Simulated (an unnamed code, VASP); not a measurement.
**LiF (Griceite) in two plane-wave programs**

Wanted: the spread between two codes on one cell, functional and k mesh. Valence electrons are named where the data sets of a main pair hold unlike numbers.

Main program and level: unnamed code; plane waves, with VASP 6.6.1 beside it; PBE and r2SCAN.

### Step 1. Set-up

It takes space group Fm-3m (No. 225, cubic). The conventional cell has a = 4.028 Å, b = 4.028 Å, c = 4.028 Å, α = 90.00°, β = 90.00°, γ = 90.00°. F has 6 Li at 2.01 Å nearest. Nearest to Li lie 6 F at 2.01 Å. Farther neighbours and most contacts between anions are not listed.

### Step 2. The unnamed code: single point, PBE

The unnamed code runs on its default PAW (the set named soft_2) files.

A single point takes one fixed geometry, so differences don't come from the geometry; what else differs is listed under the comparison.

input.yaml

```yaml
crystal:
  lattice:
    - [0.0, 2.014, 2.014]
    - [2.014, 0.0, 2.014]
    - [2.014, 2.014, 0.0]
  atoms:
    - { symbol: F, position: [0.5, 0.5, 0.5] }
    - { symbol: Li, position: [0.0, 0.0, 0.0] }
hamiltonian:
  xc: pbe
  pseudopotentials: { kind: paw }
kpoints:
  mp_grid: { grid: [4, 4, 4] }
scf:
  occupations: { method: gaussian, width: 0.05 }
  n_extra_bands: 4
output:
  forces: true
  stress: true
  eigenvalues: true
  write_density: true
  write_potential: true
  elf: true
  volumetric_format: npy
```

Started as:

```
dft run input.yaml --threads 2 --pin off --max-ram 4608MiB --backend cpu --events-out ev --progress --plain --runs-dir out
```

Numbers of over 12 decimals in the logs are rounded to 6 here.

The program printed:

```text
scf.n_extra_bands = 4 over 5 filled bands (N_el = 10.0): the run solves 9 bands
Engine: dft, aarch64-unknown-linux-gnu
Pseudopotentials: kind: paw
Pseudopotential: F, paw, valence charge 7, recommended cutoff 420 eV (normal), F.paw
Pseudopotential: Li, paw, valence charge 3, recommended cutoff 420 eV (normal), Li.paw
Functional definition: PBE
  parameter kappa = 0.804
  parameter beta = 0.066725
  exchange = pbe_x(kappa = kappa, mu = beta*pi^2/3)
  correlation = pbe_c(beta = beta)
Crystal: 2 atoms, lattice volume = 16.338 Å³
Basis set: ecut = 420 eV, 331 PW (Γ), exchange–correlation on 40×40×40 points (8 copies of the dense FFT grid, shifted against one another)
Bands: 9, of which v1, the nominal top of the filled ones, is band 5 counted from 1 (4 counted from 0)
Symmetry: 48 space group operations
Space group: Fm-3m (ITA 225), of the structure as read, at distance tolerance 2.5e-5 Å
k-points: 8 of 64
Non-local potential: F, projectors of the file, l = 0: 2, l = 1: 2, l = 2: 1
Non-local potential: Li, projectors of the file, l = 0: 3, l = 1: 2, l = 2: 1
PAW form: soft (Blöchl's): semilocal exchange-correlation on the pseudo side does not see the compensation charge
PAW one-centre angular grid: F, 110 points (default); XC on 64 Gauss nodes
PAW one-centre angular grid: Li, 110 points (default); XC on 64 Gauss nodes
Initial density: superposition of atomic densities (neutral atoms: chi_scale 0, normalization atom), corrected by the library's trained network
Initial wavefunctions: pseudopotential atomic-orbital guess
Functional: x = pbe(κ = 0.804, μ = 0.219515), c = pbe(β = 0.066725)
SCF iter   1: F=—  HF=-1016.165731 eV  |F-HF|=—  |Δ(HF+E_count)|=         —  Δρ=7.23e-4  dr2=3.66e-5  ethr=1.77e-3  ⟨swp⟩=4.8  Hψ=430  notcnv=0
preconditioner: auto → none  [insulator: Δε(μ)=9.078 eV  Ē_g=22.708 eV  σ=0.050 eV  W_gap=1.00  n_scr=0 (ndim 8)  ℏωp=26.0 eV  f_vac=0.000  D(μ)=0.00/eV (n_scr^D=0)  ε∞_Penn≈2.3]
SCF iter   2: F=—  HF=-1016.165727 eV  |F-HF|=—  |Δ(HF+E_count)|=   3.58e-6  Δρ=9.54e-4  dr2=8.61e-5  ethr=3.66e-7  ⟨swp⟩=2.0  Hψ=166  notcnv=0
SCF iter   3: F=—  HF=-1016.165719 eV  |F-HF|=—  |Δ(HF+E_count)|=   8.13e-6  Δρ=4.22e-4  dr2=1.57e-5  ethr=3.66e-7  ⟨swp⟩=2.2  Hψ=99  notcnv=0
SCF iter   4: F=—  HF=-1016.165743 eV  |F-HF|=—  |Δ(HF+E_count)|=   2.41e-5  Δρ=2.45e-4  dr2=6.19e-6  ethr=1.57e-7  ⟨swp⟩=2.0  Hψ=103  notcnv=0
SCF iter   5: F=—  HF=-1016.165742 eV  |F-HF|=—  |Δ(HF+E_count)|=   1.30e-6  Δρ=1.27e-4  dr2=1.69e-6  ethr=6.19e-8  ⟨swp⟩=1.0  Hψ=72  notcnv=0
SCF iter   6: F=—  HF=-1016.165742 eV  |F-HF|=—  |Δ(HF+E_count)|=   4.53e-7  Δρ=4.53e-5  dr2=2.19e-7  ethr=1.69e-8  ⟨swp⟩=1.9  Hψ=90  notcnv=0
SCF iter   7: F=-1016.165741 eV  HF=-1016.165741 eV  |F-HF|=1.06e-8  |Δ(HF+E_count)|=   6.51e-8  Δρ=1.06e-5  dr2=1.22e-8  ethr=1.00e-9  ⟨swp⟩=6.6  Hψ=311  notcnv=0
SCF 1 converged in 7 iterations: F = -1016.165741 eV  dr2 = 1.22e-8
  greatest PAW one-centre occupation: 1.000 electrons in one spin orbital (limit 2), on the Li atom at site 1 (counted from 0), in its partial waves of l = 0
SCF converged after 7 iterations
Free energy (F): -1016.165741 eV
Harris-Foulkes:  -1016.165741 eV  (|F-HF|=1.06e-8)
Internal energy: -1016.165741 eV  (E = F + TS)
E sigma→0 (E₀):  -1016.165741 eV
Fermi energy:    5.544913 eV
--- Per-component energies (eV) ---
  E_band       = -117.670550
  E_kinetic    = 230.635465
  E_local      = -641.000518  (includes V_loc(G=0)·N_el)
  E_nonlocal   = 40.379152
  E_hartree    = 224.599135
  E_xc         = -91.836209
  E_vxc        = -117.803686  (∫ρ·V_xc dr)
  E_paw        = -221.815298  (= ΣΔE_a)
  E_vpaw       = -79.078423  (= ΣTr[D̂ρ^β])
  E_aug_tail   = 0.002217  (compensation charges beyond the density's cutoff)
  E_ewald      = -557.129686
  E_smearing   = -0.000000  (= −TS)
  E_closure    = -0.000000  (closes the sum)
  Σ components = -1016.165741   (vs F -1016.165741, Δ=0.00e0)
--- Forces (eV/Å), atoms counted from 1 ---
  atom   1  F      0.00000000    -0.00000000    -0.00000000
  atom   2  Li    -0.00000000    -0.00000000     0.00000000
  max |Σ_I F_I| component: 3.97e-29 eV/Å
--- Stress (GPa, compression-positive) ---
        2.146833       0.000000      -0.000000
        0.000000       2.146833      -0.000000
       -0.000000       0.000000       2.146833
  P = ⅓ Tr σ = 2.1468 GPa (21.468 kbar)
--- Band table (eV; the first three rows and the last of 8) ---
  k-point 0: bands = ["-39.8914", "-18.9666", "1.0010", "1.0010", "1.0010", "10.0885", "24.9534", "24.9534", "24.9534"]
  k-point 1: bands = ["-39.8623", "-18.7587", "-0.3671", "0.8851", "0.8851", "11.3539", "18.9549", "21.5578", "21.5578"]
  k-point 2: bands = ["-39.8332", "-18.5349", "-1.5152", "0.7750", "0.7750", "11.7967", "17.7407", "19.9074", "19.9074"]
  k-point 7: bands = ["-39.8171", "-18.2975", "-1.0699", "-1.0699", "0.2061", "16.0665", "16.0665", "18.4462", "20.2555"]
```

It took 0.45 s on 2 threads of Arm Neoverse V2, shared host; peak memory 0.24 GiB.

The column dr2 measures how far the density is from self-consistency, as an energy; F and HF (Harris–Foulkes) agree once it is small.

The run ends at a pressure of 2.15 GPa.

### Step 3. VASP: single point, PBE

The same cell, functional, mesh and smearing now go to VASP, with its own data sets.

Lines of VASP's logs that name or quote its potential files are left out.

INCAR

```
SYSTEM = LiF
PREC = Accurate
ENCUT = 540
EDIFF = 1E-08
NELM = 100
ISMEAR = 0
SIGMA = 0.05
LREAL = .FALSE.
ALGO = Normal
GGA = PE
NBANDS = 10
LORBIT = 11
LWAVE = .TRUE.
LCHARG = .FALSE.
KPAR = 8
```

POSCAR

```
LiF
1.0
    0.0000000000      2.0140000000      2.0140000000
    2.0140000000      0.0000000000      2.0140000000
    2.0140000000      2.0140000000      0.0000000000
F Li
1 1
Direct
    0.5000000000      0.5000000000      0.5000000000
    0.0000000000      0.0000000000      0.0000000000
```

KPOINTS

```
Automatic mesh
0
Gamma
4 4 4
0 0 0
```

Potentials, in the order of the species: F_GW and Li_GW (PBE family, release 64).

Started as:

```
mpirun -np 8 vasp_std
```

The program printed:

```text
[banner, memory and clock lines left out]
running    8 mpi-ranks, on    1 nodes
 distrk:  each k-point on    1 cores,    8 groups
 distr:  one band on    1 cores,    1 groups

 POSCAR found type information on POSCAR F Li
 POSCAR found :  2 types and       2 ions
|                                                                             |
|           W    W    AA    RRRRR   N    N  II  N    N   GGGG   !!!           |
|           W    W   A  A   R    R  NN   N  II  NN   N  G    G  !!!           |
|           W    W  A    A  R    R  N N  N  II  N N  N  G       !!!           |
|           W WW W  AAAAAA  RRRRR   N  N N  II  N  N N  G  GGG   !            |
|           WW  WW  A    A  R   R   N   NN  II  N   NN  G    G                |
|           W    W  A    A  R    R  N    N  II  N    N   GGGG   !!!           |
|                                                                             |
|     For optimal performance we recommend to set                             |
|       NCORE = 2 up to number-of-cores-per-socket                            |
|     NCORE specifies how many cores store one orbital (NPAR=cpu/NCORE).      |
|     This setting can greatly improve the performance of VASP for DFT.       |
|     The default, NCORE=1 might be grossly inefficient on modern             |
|     multi-core architectures or massively parallel machines. Do your [...]  |
|     Unfortunately you need to use the default for GW and RPA                |
|     calculations (for HF NCORE is supported but not extensively tested      |
|     yet).                                                                   |
|                                                                             |

 LDA part: xc-table for (Slater+PW92), standard interpolation
 POSCAR, INCAR and KPOINTS ok, starting setup
 FFT: planning ... GRIDC
 FFT: planning ... GRID_SOFT
 FFT: planning ... GRID
 WAVECAR not read
 entering main loop
       N       E                     dE             d eps       ncg     rms          rms(c)
DAV:   1     0.239791070476E+02    0.23979E+02   -0.58982E+03   168   0.785E+02
DAV:   2    -0.944220953867E+01   -0.33421E+02   -0.32899E+02   178   0.167E+02
DAV:   3    -0.100891790124E+02   -0.64697E+00   -0.64679E+00   182   0.221E+01
DAV:   4    -0.100914264780E+02   -0.22475E-02   -0.22474E-02   182   0.144E+00
DAV:   5    -0.100914358245E+02   -0.93465E-05   -0.93464E-05   198   0.876E-02    0.438E+00
DAV:   6    -0.960074195817E+01    0.49069E+00   -0.27235E+00   182   0.114E+01    0.146E+00
DAV:   7    -0.960424206124E+01   -0.35001E-02   -0.95718E-03   172   0.113E+00    0.883E-01
DAV:   8    -0.961020268861E+01   -0.59606E-02   -0.12350E-02   180   0.130E+00    0.875E-02
DAV:   9    -0.961035935478E+01   -0.15667E-03   -0.69990E-04   194   0.207E-01    0.431E-02
DAV:  10    -0.961035811440E+01    0.12404E-05   -0.19086E-04   190   0.999E-02    0.202E-03
DAV:  11    -0.961035924527E+01   -0.11309E-05   -0.15188E-06   180   0.129E-02    0.100E-03
DAV:  12    -0.961035925182E+01   -0.65525E-08   -0.56901E-08   192   0.263E-03
   1 F= -.96103593E+01 E0= -.96103593E+01  d E =-.686158E-12
 writing wavefunctions
```

OUTCAR, selected parts (step 3):

```text
ion  position               nearest neighbor table
   1  0.500  0.500  0.500-   2 2.01   2 2.01   2 2.01   2 2.01   2 2.01   2 2.01
   2  0.000  0.000  0.000-   1 2.01   1 2.01   1 2.01   1 2.01   1 2.01   1 2.01

  LATTYP: Found a face centered cubic cell.
 ALAT       =     4.0280000000

 Subroutine GETGRP returns: Found 48 space group operations
 (whereof 48 operations were pure point group operations)

The static configuration has the point symmetry O_h .

 Found      8 irreducible k-points:

   k-points           NKPTS =      8   k-points in BZ     NKDIM =      8   number of bands    NBANDS=     10

   dimension x,y,z NGX =    24 NGY =   24 NGZ =   24
   dimension x,y,z NGXF=    48 NGYF=   48 NGZF=   48

   ENCUT  =  540.0 eV  39.69 Ry    6.30 a.u.   5.40  5.40  5.40*2*pi/ulx,y,z

   NELECT =       8.0000    total number of electrons

 k-points in reciprocal lattice and weights: Automatic mesh
   0.00000000  0.00000000  0.00000000       0.016
   0.25000000  0.00000000  0.00000000       0.125
   0.50000000  0.00000000  0.00000000       0.062
   0.25000000  0.25000000  0.00000000       0.094
   0.50000000  0.25000000  0.00000000       0.375
  -0.25000000  0.25000000  0.00000000       0.188
   0.50000000  0.50000000  0.00000000       0.047
  -0.25000000  0.50000000  0.25000000       0.094

 average (electrostatic) potential at core
       1-114.5646       2  -3.4728

 E-fermi :  -2.9646

 k-point     1 :       0.0000    0.0000    0.0000
  band No.  band energies     occupation
      1     -23.2206      2.00000
      2      -3.1958      2.00000
      3      -3.1958      2.00000
      4      -3.1958      2.00000
      5       5.8479      0.00000
      6      20.7343      0.00000
      7      20.7343      0.00000
      8      20.7343      0.00000
      9      21.1180      0.00000
    ...

 k-point     2 :       0.2500    0.0000    0.0000
  band No.  band energies     occupation
      1     -22.9920      2.00000
      2      -4.5804      2.00000
      3      -3.3219      2.00000
      4      -3.3219      2.00000
      5       7.1159      0.00000
      6      14.7322      0.00000
      7      17.3291      0.00000
      8      17.3291      0.00000
      9      23.8365      0.00000
    ...

 k-point     3 :       0.5000    0.0000    0.0000
  band No.  band energies     occupation
      1     -22.7422      2.00000
      2      -5.7397      2.00000
      3      -3.4380      2.00000
      4      -3.4380      2.00000
      5       7.5650      0.00000
      6      13.5093      0.00000
      7      15.6802      0.00000
      8      15.6802      0.00000
      9      27.2271      0.00000
    ...

  Total        0.0786551      0.0786551      0.0786551     -0.0000000     -0.0000000      0.0000000
  in kB        7.7131051      7.7131051      7.7131051     -0.0000000     -0.0000000      0.0000000
  external PRESSURE =       7.7131051 kB  Pullay stress =       0.0000000 kB

  energy-cutoff  :      540.00
  volume of cell :       16.34
      direct lattice vectors                 reciprocal lattice vectors
     0.000000000  2.014000000  2.014000000    -0.248262165  0.248262165  0.248262165
     2.014000000  0.000000000  2.014000000     0.248262165 -0.248262165  0.248262165
     2.014000000  2.014000000  0.000000000     0.248262165  0.248262165 -0.248262165

 POSITION                                       TOTAL-FORCE (eV/Angst)
 -----------------------------------------------------------------------------------
      2.01400      2.01400      2.01400        -0.000000     -0.000000      0.000000
      0.00000      0.00000      0.00000         0.000000      0.000000      0.000000
 -----------------------------------------------------------------------------------
    total drift:                               -0.000000     -0.000000      0.000000

  FREE ENERGIE OF THE ION-ELECTRON SYSTEM (eV)
  ---------------------------------------------------
  free  energy   TOTEN  =        -9.6103592518 eV

  energy  without entropy=       -9.6103592518  energy(sigma->0) =       -9.61035925

 total charge
# of ion       s       p       d       tot
------------------------------------------
    1        1.675   4.193   0.000   5.868
    2        0.117   0.250   0.096   0.463
--------------------------------------------------
tot          1.792   4.443   0.096   6.332

[... 3 further parts left out ...]
```

The gap is read on the k-mesh alone, so it is an upper bound where the band edges lie off the mesh.

### Step 4. Differences

Known differences besides the potentials themselves: the data sets hold 10 valence electrons in the unnamed code (on its default PAW (the set named soft_2) files) and 8 in VASP; the cutoff is 420 eV in the unnamed code and 540 eV in VASP; VASP leaves aspherical gradient terms in its spheres out (LASPH is not set), the unnamed code keeps them. Total energies have different zeros and are not compared.

Both answers:

```
              quantity  unnamed  VASP  difference
gap on the k mesh (eV)   9.088  9.044      +0.044
```

Not compared: the pressure (VASP's GW data sets at this cutoff don't carry it). A gap on the mesh is an upper bound, since the band edges may lie between its points.

### Step 5. Other set-ups

Further runs change the set-up of one program: the unnamed code's method, potentials or start, or VASP's data sets, cutoff or form of LDA. The table gives that difference for each run.

```csv
run,gap on the k mesh (eV)
as above,0.044
The unnamed code's all-electron LAPW method,0.022
The unnamed code's larger PAW set (cutoff 1300 eV),0.023
norm-conserving potentials (cutoff 1320 eV),0.017
```

Wall times of the further runs, in the table's order: the unnamed code 0.95 s, the unnamed code 0.61 s and the unnamed code 0.38 s, on 2 threads of Arm Neoverse V2, shared host.

[end of part 1 of 2]

[Lines on the potential files, build, host, timing and source positions are cut from VASP's logs without a mark.]

[Logs are printed without paths, hosts, clocks, repeated set-up lines and the standing remarks that a program may print on its own settings, such as how far it seeks lower states.]

[Hosts, paths, dates, database ids (printed as entryN), source tags and the programs' standing remarks are cut or masked in the printed files.]

[VASP runs that did not converge can be left out without a line of their own.]
